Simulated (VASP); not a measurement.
A run of VASP 6.6.1 is set up as follows.

INCAR

```
PREC = Accurate
ENCUT = 600
EDIFF = 1E-6
ISMEAR = 0
SIGMA = 0.1
LREAL = False
LASPH = True
NELM = 100
ALGO = Normal
ISIF = 3
LWAVE = False
LCHARG = False
GGA = PE
IBRION = 2
NSW = 90
EDIFFG = -0.04
```

KPOINTS

```
regular mesh
0
Gamma
  4 4 4
```

POSCAR

```
SbTe2O
1.0
    4.3837545200      0.0000000000      0.0000000000
    0.0000000000      4.3837545200      0.0000000000
    0.0000000000      0.0000000000      5.9826718600
Sb Te O
1 2 1
Direct
    0.0000000000      0.0000000000      0.0000000000
    0.0000000000      0.0000000000      0.5000000000
    0.5000000000      0.5000000000      0.0000000000
    0.5000000000      0.5000000000      0.5000000000
```

Potentials or basis: VASP PAW PBE potentials, release 64 (Sb, Te, O).

The run is started by

```sh
$ cat potpaw_PBE.64/Sb/POTCAR potpaw_PBE.64/Te/POTCAR potpaw_PBE.64/O/POTCAR > POTCAR
$ mpirun -np 1 vasp_std > vasp.out
```

Predict the relaxed volume.

25.68 Å³/atom.

Estimate the space group after relaxing (to 0.05 Å).

P4/mmm (No. 123).

The path:
```csv
step,energy change (eV),largest force (eV/Å),pressure (GPa),volume (Å³)
1,0.0000,0.0000,-4.95,114.97
2,-0.2134,0.0000,1.31,100.80
3,-0.2194,0.0000,0.24,102.58
4,-0.2474,0.0000,0.34,102.24
5,-0.2684,0.0000,1.03,101.05
6,-0.2723,0.0000,0.82,101.34
7,-0.2728,0.0000,0.74,101.45
8,-0.2739,0.0000,-0.57,103.79
9,-0.2758,0.0000,-0.01,102.73
```

Run time: the PBE cell relaxation behind this (4 atoms in its input) took 2.5 min (wall time) on one MPI rank of Intel Xeon Platinum 8488C (Sapphire Rapids). The host was shared, so the time is rough.

Follow-up:

The output of the VASP run above holds a warning:

```
Your highest band is occupied at some k-points! Unless you are
performing a calculation for an insulator or semiconductor, without
unoccupied bands, you have included TOO FEW BANDS!! Please increase
the parameter NBANDS in file INCAR to ensure that the highest band
is unoccupied at all k-points. It is always recommended to include
a few unoccupied bands to accelerate the convergence of
molecular-dynamics runs (even for insulators or semiconductors),
since the presence of unoccupied bands improves wavefunction
prediction and helps to suppress 'band-crossings'.
```

With 15 bands the highest one wasn't always empty. A run without an empty band can't tell whether further states should be occupied, and if they should, its results are off.

The run was repeated with this line in the INCAR, all else as before:

```
NBANDS = 21
```

The warning no longer appears.

|  | first run | second run |
| --- | --- | --- |
| relaxed volume per atom (Å³) | 25.68 | 25.68 |

Here the values hardly move, which could only be known by checking.

Both runs used VASP 6.6.1, the later one in a build with local bug fixes. The second took 169 s on one core of an Intel Xeon 6975P-C, on a shared host.
